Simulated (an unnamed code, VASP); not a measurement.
## Cross-check of MoS2 between VASP and the unnamed code

Aim: how closely do two programs agree when they are given the same cell, functional and k mesh? The cell is taken from a series of runs on this material, whose earlier steps may have relaxed, scaled, displaced or heated it; both programs get it as it stands.

Main program and level: unnamed code; plane waves, with VASP 6.6.1 beside it; G0W0 gap at PBEsol.

**1. Starting point**

The structure is hexagonal, space group P6_3/mmc (No. 194). The conventional cell has a = 3.169 Å, b = 3.169 Å, c = 12.324 Å, α = 90.00°, β = 90.00°, γ = 120.00°. Nearest to Mo lie 6 S at 2.41 Å. Nearest to S lie 3 Mo at 2.41 Å. Farther neighbours and most contacts between anions are not listed.

Coordinates:

```cif
data_structure
_symmetry_space_group_name_H-M 'P6_3/mmc'
_symmetry_Int_Tables_number 194
_cell_length_a 3.1690
_cell_length_b 3.1690
_cell_length_c 12.3240
_cell_angle_alpha 90.000
_cell_angle_beta 90.000
_cell_angle_gamma 120.000
_cell_volume 107.18
loop_
_atom_site_label
_atom_site_type_symbol
_atom_site_symmetry_multiplicity
_atom_site_Wyckoff_symbol
_atom_site_fract_x
_atom_site_fract_y
_atom_site_fract_z
_atom_site_occupancy
Mo1 Mo 2 c 0.33333 0.66667 0.25000 1
S1 S 4 f 0.33333 0.66667 0.62300 1
```

**2. VASP: G0W0 gap, PBEsol**

Quasiparticle shifts depend on high empty states and on the cores, so they are the hardest test of two PAW sets.

Lines of VASP's logs that name or quote its potential files are left out.

The run reads the wave functions of an earlier VASP run, which isn't shown here.

INCAR

```
SYSTEM = MoS2
PREC = Accurate
ENCUT = 370
ISMEAR = 0
SIGMA = 0.01
LREAL = .FALSE.
GGA = PS
NBANDS = 97
LASPH = .TRUE.
ALGO = EVGW0
NELMGW = 1
ENCUTGW = 114.29
NOMEGA = 64
PRECFOCK = Fast
NBANDSGW = 34
LWAVE = .FALSE.
LCHARG = .FALSE.
```

POSCAR

```
MoS2
1.0
    3.1690000000      0.0000000000      0.0000000000
   -1.5845000000      2.7444345046      0.0000000000
    0.0000000000      0.0000000000     12.3240000000
Mo S
2 4
Direct
    0.3333333333      0.6666666667      0.2500000000
    0.6666666667      0.3333333333      0.7500000000
    0.3333333333      0.6666666667      0.6230000000
    0.6666666667      0.3333333333      0.1230000000
    0.3333333333      0.6666666667      0.8770000000
    0.6666666667      0.3333333333      0.3770000000
```

KPOINTS

```
Automatic mesh
0
Gamma
3 3 1
0 0 0
```

Potentials, in the order of the species: Mo_sv_GW and S_GW (PBE family, release 64).

On the command line:

```console
$ export OMP_NUM_THREADS=6
$ mpirun -np 1 vasp_std
```

Some long numbers in the logs are rounded to 6 decimals here.

Log:

```text
[banner, memory and clock lines left out]
running    1 mpi-ranks, on    1 nodes
 distrk:  each k-point on    1 cores,    1 groups
 distr:  one band on    1 cores,    1 groups
 Offloading initialized ...    1 GPUs detected
 POSCAR found type information on POSCAR MoS
 POSCAR found :  2 types and       6 ions
|                                                                             |
|               ----> ADVICE to this user running VASP <----                  |
|                                                                             |
|     You enforced a specific xc type in the INCAR file but a different       |
|     [... a line on the potential file left out ...]
|     I HOPE YOU KNOW WHAT YOU ARE DOING!                                     |
|                                                                             |

|                                                                             |
|           W    W    AA    RRRRR   N    N  II  N    N   GGGG   !!!           |
|           W    W   A  A   R    R  NN   N  II  NN   N  G    G  !!!           |
|           W    W  A    A  R    R  N N  N  II  N N  N  G       !!!           |
|           W WW W  AAAAAA  RRRRR   N  N N  II  N  N N  G  GGG   !            |
|           WW  WW  A    A  R   R   N   NN  II  N   NN  G    G                |
|           W    W  A    A  R    R  N    N  II  N    N   GGGG   !!!           |
|                                                                             |
|     The default for ENCUTGWSOFT is different in this version of VASP.       |
|     please manually set ENCUTGWSOFT =114.29 in the INCAR file.              |
|                                                                             |

 LDA part: xc-table for (Slater+PW92), standard interpolation
 found WAVECAR, reading the header
 POSCAR, INCAR and KPOINTS ok, starting setup
 FFT: planning ... GRIDC
 FFT: planning ... GRID_SOFT
 FFT: planning ... GRID
 reading WAVECAR
 the WAVECAR file was read successfully
 initial charge from wavefunction

 The Fermi energy was updated, please check that it is located mid-gap
 values below the HOMO (VB) or above the LUMO (CB) will cause erroneous energies
 E-fermi :   7.9375

 calculate exact exchange contribution
 the WAVEDER file was read successfully
|                                                                             |
|           W    W    AA    RRRRR   N    N  II  N    N   GGGG   !!!           |
|           W    W   A  A   R    R  NN   N  II  NN   N  G    G  !!!           |
|           W    W  A    A  R    R  N N  N  II  N N  N  G       !!!           |
|           W WW W  AAAAAA  RRRRR   N  N N  II  N  N N  G  GGG   !            |
|           WW  WW  A    A  R   R   N   NN  II  N   NN  G    G                |
|           W    W  A    A  R    R  N    N  II  N    N   GGGG   !!!           |
|                                                                             |
|     Automatic setting of frequency mesh for GW failed. Frequency mesh       |
|     properly not suitable for determining QP energies. Consider             |
|     increasing number of kpoints.                                           |
|                                                                             |

energies w=
    0.000    0.000    0.689    0.000    1.376    0.000    2.060    0.000
    2.740    0.000    3.413    0.000    4.080    0.000    4.739    0.000
    5.389    0.000    6.030    0.000    6.663    0.000    7.286    0.000
[... 10 lines left out ...]
   48.841    0.000   52.776    0.000   57.469    0.000   63.167    0.000
   70.230    0.000   79.211    0.000   91.005    0.000  107.159    0.000
  130.601    0.000  167.624    0.000  234.664    0.000  392.562    0.000
 responsefunction array rank=     303
 LDA part: xc-table for (Slater+PW92), standard interpolation

 allocating  64 responsefunctions rank=   303
 shmem allocating  64 responsefunctions rank=   303
 response function shared by NCSHMEM nodes    1
 Doing            64  frequencies on each core in blocks of            64
NQ=   1    0.0000    0.0000    0.0000,
|.........|.........|.........|.........|.........|.........|.........|.........
 performed         53000 updates of chi_q(r,r)
[... 6 lines left out ...]
|.........|.........|.........|.........|.........|.........|.........|.........
 performed        211000 updates of chi_q(r,r)
 total number of BLAS operations        149.01 Gflops
 resolving degeneracies of screened two electron integrals

 calculate QP shifts <psi_nk| G(iteration)W_0 |psi_nk>: iteration 1
 entering main loop
```

From OUTCAR (step 2):

```text
ion  position               nearest neighbor table
   1  0.333  0.667  0.250-   4 2.41   6 2.41   4 2.41   6 2.41   4 2.41   6 2.41
   2  0.667  0.333  0.750-   3 2.41   5 2.41   3 2.41   5 2.41   3 2.41   5 2.41
   3  0.333  0.667  0.623-   2 2.41   2 2.41   2 2.41
   4  0.667  0.333  0.123-   1 2.41   1 2.41   1 2.41
   5  0.333  0.667  0.877-   2 2.41   2 2.41   2 2.41
   6  0.667  0.333  0.377-   1 2.41   1 2.41   1 2.41

  LATTYP: Found a hexagonal cell.
 ALAT       =     3.1690000000
 C/A-ratio  =     3.8889239508

 Subroutine GETGRP returns: Found 24 space group operations
 (whereof 12 operations were pure point group operations)

The static configuration has the point symmetry D_3d.
 The point group associated with its full space group is D_6h.

 Found      3 irreducible k-points:

   k-points           NKPTS =      3   k-points in BZ     NKDIM =      9   number of bands    NBANDS=     97

   dimension x,y,z NGX =    20 NGY =   20 NGZ =   80
   dimension x,y,z NGXF=    40 NGYF=   40 NGZF=  160

   ENCUT  =  370.0 eV  27.19 Ry    5.21 a.u.   4.97  4.97 19.33*2*pi/ulx,y,z

   NELECT =      52.0000    total number of electrons

  energy-cutoff  :      370.00
  volume of cell :      107.18
      direct lattice vectors                 reciprocal lattice vectors
     3.169000000  0.000000000  0.000000000     0.315556958  0.182186895 -0.000000000
    -1.584500000  2.744434505  0.000000000     0.000000000  0.364373789  0.000000000
     0.000000000  0.000000000 12.324000000     0.000000000 -0.000000000  0.081142486

 k-points in reciprocal lattice and weights: Automatic mesh
   0.00000000  0.00000000  0.00000000       0.111
   0.33333333  0.00000000  0.00000000       0.667
   0.33333333  0.33333333  0.00000000       0.222

 E-fermi :   7.9375

 QP shifts <psi_nk| G(iteration)W_0 |psi_nk>: iteration 1
 for sc-GW calculations column KS-energies equals QP-energies in previous step
 and V_xc(KS)=  KS-energies - (<T + V_ion + V_H > + <T+V_H+V_ion>^1  + <V_x>^1)
 k-point   1 :       0.0000    0.0000    0.0000
  band No.  KS-energies  QP-energies   sigma(KS)   V_xc(KS)     V^pw_x(r,r')   Z            occupation Imag(sigma)
    ...
     23       5.2771       5.7787     -15.4102     -16.0812     -17.9895       0.7476       2.0000       0.2107
     24       6.2024       6.2993     -13.6389     -13.7669     -16.4557       0.7569       2.0000       0.2093
     25       6.2195       6.7797     -14.5391     -15.2871     -16.3716       0.7489       2.0000       0.1739
     26       7.3981       8.0285     -15.4147     -16.2566     -17.0298       0.7488       2.0000       0.1263
     27       9.4953      10.7198     -14.0245     -15.6516     -10.6457       0.7526       0.0000      -0.2160
     28       9.4953      10.7198     -14.0245     -15.6516     -10.6457       0.7526       0.0000      -0.2160
     29       9.5209      10.7323     -13.9364     -15.5459     -10.5559       0.7527       0.0000      -0.2163
     30       9.5209      10.7323     -13.9364     -15.5459     -10.5559       0.7527       0.0000      -0.2163
    ...

 k-point   2 :       0.3333    0.0000    0.0000
  band No.  KS-energies  QP-energies   sigma(KS)   V_xc(KS)     V^pw_x(r,r')   Z            occupation Imag(sigma)
    ...
     23       5.3402       5.4667     -13.8118     -13.9816     -16.7781       0.7457       2.0000       0.2404
     24       5.4568       5.7668     -14.5143     -14.9281     -17.2811       0.7489       2.0000       0.2235
     25       5.5998       6.0976     -14.2807     -14.9437     -16.4500       0.7509       2.0000       0.2062
     26       5.8648       6.4076     -14.6444     -15.3688     -16.7594       0.7493       2.0000       0.1917
     27       8.7881      10.0058     -14.4351     -16.0581     -11.0957       0.7503       0.0000      -0.2154
     28       8.9476      10.2914     -15.2423     -17.0502     -11.9544       0.7433       0.0000      -0.2191
     29       9.1058      10.4510     -15.3261     -17.1407     -11.9896       0.7413       0.0000      -0.2289
     30       9.5241      10.8058     -15.0389     -16.7654     -11.5467       0.7424       0.0000      -0.2614
    ...

 k-point   3 :       0.3333    0.3333    0.0000
  band No.  KS-energies  QP-energies   sigma(KS)   V_xc(KS)     V^pw_x(r,r')   Z            occupation Imag(sigma)
    ...
     23       4.6956       4.8671     -14.2799     -14.5119     -17.4842       0.7392       2.0000       0.2782
     24       4.6956       4.8671     -14.2799     -14.5119     -17.4842       0.7392       2.0000       0.2782
     25       6.6837       7.3339     -15.1634     -16.0325     -16.9740       0.7481       2.0000       0.1536
     26       6.8546       7.5382     -15.4888     -16.4028     -17.2919       0.7479       2.0000       0.1470
     27       8.4769       9.8448     -15.5972     -17.4450     -12.2648       0.7403       0.0000      -0.2129
     28       8.4769       9.8448     -15.5972     -17.4450     -12.2648       0.7403       0.0000      -0.2129
     29       9.1767      10.3550     -12.9326     -14.4717      -9.4558       0.7656       0.0000      -0.2092
     30      10.2576      11.6277     -14.3122     -16.1454     -10.4822       0.7474       0.0000      -0.2758
    ...
```

**3. The unnamed code: G0W0 gap, PBEsol**

The unnamed code runs on its default PAW (the set named soft_2) files.

The same cell, functional and mesh now go to the unnamed code, which takes its cutoff from its data sets.

input.yaml

```yaml
crystal:
  lattice:
    - [3.169, 0.0, 0.0]
    - [-1.5845, 2.7444345046, 0.0]
    - [0.0, 0.0, 12.324]
  atoms:
    - { symbol: Mo, position: [0.3333333333, 0.6666666667, 0.25] }
    - { symbol: Mo, position: [0.6666666667, 0.3333333333, 0.75] }
    - { symbol: S, position: [0.3333333333, 0.6666666667, 0.623] }
    - { symbol: S, position: [0.6666666667, 0.3333333333, 0.123] }
    - { symbol: S, position: [0.3333333333, 0.6666666667, 0.877] }
    - { symbol: S, position: [0.6666666667, 0.3333333333, 0.377] }
kpoints:
  mp_grid: { grid: [3, 3, 1] }
hamiltonian:
  xc: pbesol
scf:
  occupations: { method: fixed }
gw:
  n_empty_bands: 71
  ecut_chi: 114.29
  qp_bands: [v2, c2]
  qp_kpoints: [[0.0, 0.0, 0.0], [0.3333333333333, 0.3333333333333, 0.0]]
  screening: { model: contour_deformation }
```

On the command line:

```console
$ dft run input.yaml --threads 4 --pin off --max-ram 7372MiB --backend cpu --events-out ev --progress --plain --runs-dir out
```

Log:

```text
Engine: dft, aarch64-unknown-linux-gnu
Pseudopotentials: kind: paw
Pseudopotential: Mo, paw, valence charge 14, recommended cutoff 420 eV (normal), Mo.paw
Pseudopotential: S, paw, valence charge 6, recommended cutoff 420 eV (normal), S.paw
Functional definition: PBEsol
[... 16 lines left out ...]
Initial wavefunctions: pseudopotential atomic-orbital guess
Functional: x = pbesol(κ = 0.804, μ = 0.123457), c = pbesol(β = 0.046)
SCF iter   1: F=—  HF=-13340.317630 eV  |F-HF|=—  |Δ(HF+E_count)|=         —  Δρ=1.03e-2  dr2=1.90e-1  ethr=1.77e-3  ⟨swp⟩=5.0  Hψ=353  notcnv=0  defer=8
preconditioner: auto → Resta (q_TF=auto, 2.418 Å⁻¹)  ε∞=8.7  [insulator: Δε(μ)=1.009 eV  Ē_g=7.767 eV  n_scr=26 (ndim 8)  ℏωp=21.5 eV  f_vac=0.016  ε∞_Penn≈8.7]
SCF iter   2: F=—  HF=-13340.301061 eV  |F-HF|=—  |Δ(HF+E_count)|=   1.66e-2  Δρ=4.86e-3  dr2=2.37e-2  ethr=3.65e-4  ⟨swp⟩=2.3  Hψ=142  notcnv=0  defer=10
SCF iter   3: F=—  HF=-13340.299235 eV  |F-HF|=—  |Δ(HF+E_count)|=   1.83e-3  Δρ=2.58e-3  dr2=3.87e-3  ethr=4.56e-5  ⟨swp⟩=2.0  Hψ=132  notcnv=0  defer=12
SCF iter   4: F=—  HF=-13340.299929 eV  |F-HF|=—  |Δ(HF+E_count)|=   6.94e-4  Δρ=5.56e-4  dr2=2.54e-4  ethr=7.45e-6  ⟨swp⟩=2.0  Hψ=135  notcnv=0  defer=12
SCF iter   5: F=—  HF=-13340.300020 eV  |F-HF|=—  |Δ(HF+E_count)|=   9.05e-5  Δρ=8.71e-5  dr2=1.54e-5  ethr=4.88e-7  ⟨swp⟩=2.0  Hψ=135  notcnv=0  defer=5
SCF iter   6: F=—  HF=-13340.300030 eV  |F-HF|=—  |Δ(HF+E_count)|=   9.76e-6  Δρ=2.18e-5  dr2=1.23e-6  ethr=2.96e-8  ⟨swp⟩=2.0  Hψ=148  notcnv=0  defer=3
SCF iter   7: F=-13340.300031 eV  HF=-13340.300030 eV  |F-HF|=2.24e-8  |Δ(HF+E_count)|=   8.44e-7  Δρ=4.51e-6  dr2=2.45e-8  ethr=1.92e-10  ⟨swp⟩=7.0  Hψ=378  notcnv=0
SCF 1 converged in 7 iterations: F = -13340.300031 eV  dr2 = 2.45e-8
  greatest PAW one-centre occupation: 0.999 electrons in one spin orbital (limit 2), on the Mo atom at site 1 (counted from 0), in its partial waves of l = 0
NSCF: frozen V_eff on 3 k-points
G₀W₀ screening: q 1/3
[... further progress lines ...]
NSCF: frozen V_eff on 1 k-points
NSCF: frozen V_eff on 1 k-points
[...]
SCF converged after 7 iterations
Free energy (F): -13340.300031 eV
Harris-Foulkes:  -13340.300030 eV  (|F-HF|=2.24e-8)
Internal energy: -13340.300031 eV  (E = F + TS)
E sigma→0 (E₀):  -13340.300031 eV
Fermi energy:    10.824916 eV
--- Per-component energies (eV) ---
  E_band       = -313.876398
  E_kinetic    = 1310.177230
  E_local      = -3927.982025  (includes V_loc(G=0)·N_el)
  E_nonlocal   = 403.146964
  E_hartree    = 1509.048619
  E_xc         = -750.351408
  E_vxc        = -807.860358  (∫ρ·V_xc dr)
  E_paw        = -8623.789433  (= ΣΔE_a)
  E_vpaw       = -309.455720  (= ΣTr[D̂ρ^β])
  E_aug_tail   = 0.000073  (compensation charges beyond the density's cutoff)
  E_ewald      = -3261.216446
  E_core_change = 0.666396  (= ΣΔE_core)
  E_smearing   = -0.000000  (= −TS)
  E_closure    = -0.000000  (closes the sum)
  Σ components = -13340.300031   (vs F -13340.300031, Δ=0.00e0)
--- Band table (eV) ---
  k-point 0: bands = [... 22 lower, 8.7070, 9.6306, 9.6478, 10.8249, 12.9235, 12.9235, 12.9495, 12.9495, ... 2 higher]
  k-point 1: bands = [... 22 lower, 8.7688, 8.8861, 9.0285, 9.2930, 12.2152, 12.3745, 12.5326, 12.9508, ... 2 higher]
  k-point 2: bands = [... 22 lower, 8.1243, 8.1243, 10.1114, 10.2826, 11.9033, 11.9033, 12.6060, 13.6856, ... 2 higher]
--- G₀W₀: contour deformation, 7 samples at zero and on the imaginary axis and 1 off it, 9 q-points, 71 empty bands' worth ---
  eigenvalues of the whole cell's RPA ε∞ on this k-mesh (on a slab, of 1 + 4πα/V) = 6.3951, 18.6500, 18.6500; static W/v taken at q = 0 is 0.053196
    ik  band        ε_KS         Σx   Σc(E_QP)       V_xc       Z   E_QP_lin       E_QP  E_QP is
     0    25      9.6478   -18.6512     1.6900   -17.5593  0.7226    10.2386    10.2460  root
     0    26     10.8249   -19.9265     1.4347   -19.1445  0.7274    11.4723    11.4776  root
     0    27     12.9235   -13.5192    -3.9344   -18.5213  0.7321    14.0347    13.9911  root
     0    28     12.9235   -13.5192    -3.9344   -18.5213  0.7321    14.0347    13.9911  root
     2    25     10.1114   -19.5308     1.6271   -18.5796  0.7271    10.7798    10.7872  root
     2    26     10.2826   -19.9969     1.6070   -19.0973  0.7269    10.9824    10.9901  root
     2    27     11.9033   -15.3744    -3.9771   -20.5453  0.7170    13.1550    13.0972  root
     2    28     11.9033   -15.3744    -3.9771   -20.5453  0.7170    13.1550    13.0972  root
```

Elapsed: 2 s, on 4 threads of Arm Neoverse V2, shared host; peak memory 0.36 GiB.

**4. Comparison**

Known differences besides the potentials themselves: fixed occupations in the unnamed code, narrow Gaussian smearing in VASP; the cutoff is 420 eV in the unnamed code and 370 eV in VASP; the unnamed code makes its cores anew for this functional, VASP keeps those of its PBE data sets; the unnamed code integrates over frequency by contour deformation, VASP on a grid of NOMEGA points; the unnamed code's G0W0 levels solve the quasiparticle equation, VASP's are linearised. Total energies have different zeros and are not compared.

Compared:

```csv
quantity,unnamed code,VASP,difference
G0W0 gap on the mesh (eV),1.62,1.82,-0.20
Kohn-Sham gap under it (eV),1.08,1.08,0.00
```

VASP's log warns that its frequency grid doesn't suit quasiparticle energies on this mesh.

**5. Outcome**

| Quantity | Value |
| --- | --- |
| difference in G0W0 gap on the mesh (G0W0 gap, PBEsol) | -0.20 eV |

The difference in G0W0 gap on the mesh is -0.20 eV (G0W0 gap, PBEsol). Part of the difference in the G0W0 gap can come from VASP's linearised levels. Such differences can come from data sets, numerical settings and the points named under the comparisons, not from the functional's error against experiment.

**Rerun on a finer frequency grid**

The log of VASP's run of step 2 holds a warning that should have been acted on:

```text
|     Automatic setting of frequency mesh for GW failed. Frequency mesh       |
|     properly not suitable for determining QP energies. Consider             |
|     increasing number of kpoints.                                           |
```

With NOMEGA = 64 and the range left to VASP, the grid reaches 393 eV, and near 10 eV its points lie 0.59 eV apart. Its first step, 0.69 eV, is too large beside a starting gap of 1.08 eV. The warning suggests more k points, but the grid itself can be refined on the same mesh. Unless CSHIFT is set, fewer frequencies also mean a wider broadening of the response, and a wide broadening shifts the quasiparticle levels.

The rerun takes more frequencies, sets the end of the grid's dense part (OMEGAMAX), and fixes CSHIFT so that grid and broadening can be tested one at a time. After a fresh ground state and empty bands, the GW step runs with these changes:

```diff
-NBANDS = 97
+NBANDS = 98
-NOMEGA = 64
+NOMEGA = 384
+MAXMEM = 1400
+OMEGAMAX = 30
+CSHIFT = 0.2
```

MAXMEM only caps each rank's memory. NBANDS is rounded up to a multiple of the ranks. Started by `mpirun -np 7 vasp_std`, it gives these band edges in OUTCAR:

```text
 k-point   1 :       0.0000    0.0000    0.0000
  band No.  KS-energies  QP-energies   sigma(KS)   V_xc(KS)     V^pw_x(r,r')   Z            occupation Imag(sigma)
    ...
     26       7.3981       8.0519     -15.3722     -16.2566     -17.0298       0.7393       2.0000       0.0228
    ...
 k-point   3 :       0.3333    0.3333    0.0000
  band No.  KS-energies  QP-energies   sigma(KS)   V_xc(KS)     V^pw_x(r,r')   Z            occupation Imag(sigma)
    ...
     27       8.4769       9.7312     -15.7109     -17.4450     -12.2648       0.7233       0.0000      -0.0509
```

All runs of the test:

| run | NOMEGA | OMEGAMAX (eV) | CSHIFT (eV) | spacing near 10 eV (eV) | grid warning | gap (eV) |
| --- | --- | --- | --- | --- | --- | --- |
| first run | 64 | default | default | 0.59 | yes | 1.816 |
| the same again | 64 | default | default | 0.59 | yes | 1.816 |
| test | 192 | 30 | 0.4 | 0.31 | no | 1.703 |
| test | 192 | 30 | 0.2 | 0.31 | no | 1.683 |
| rerun | 384 | 30 | 0.2 | 0.15 | no | 1.679 |

Doubling the grid from 192 to 384 points moves the gap by 4 meV, and the warning is gone. Halving the broadening from 0.4 to 0.2 eV moves it by 20 meV. The rerun is thus converged in the frequency integration to about 0.02 eV. The first run was on 1 × NVIDIA H100 80GB HBM3 (shared with other runs) with 1 MPI rank × 6 threads of AMD EPYC 7R13 (Zen 3), shared host. The new runs used another build of VASP 6.6.1, on 7 MPI ranks of AMD EPYC (Zen 4) in a virtual machine, shared host.

The quasiparticle gap on this mesh is 1.68 eV, not 1.82 eV: the first grid put it 0.14 eV (8 %) too high. The GW correction to the starting gap is +0.60 eV in place of +0.74 eV. The smallest direct gap goes from 2.31 to 2.17 eV. Anything else that rests on VASP's first quasiparticle levels still carries the first grid's error. The reruns keep the bands, response cutoff and k mesh of the first, so they say nothing about convergence in those.

Beside the unnamed code, whose run is unchanged:

| quantity (eV) | unnamed code | VASP, first | VASP, rerun | difference, first | difference, rerun |
| --- | --- | --- | --- | --- | --- |
| G0W0 gap | 1.62 | 1.82 | 1.68 | -0.20 | -0.06 |

The two programs' G0W0 gaps were 0.20 eV apart, and now are 0.06 eV apart. Most of the first difference came from VASP's frequency grid.

[Lines on the potential files, build, host, timing and source positions are cut from VASP's logs without a mark.]

[Logs are printed without paths, hosts, clocks, repeated set-up lines and the standing remarks that a program may print on its own settings, such as how far it seeks lower states.]

[Hosts, paths, dates, database ids (printed as entryN), source tags and the programs' standing remarks are cut or masked in the printed files.]
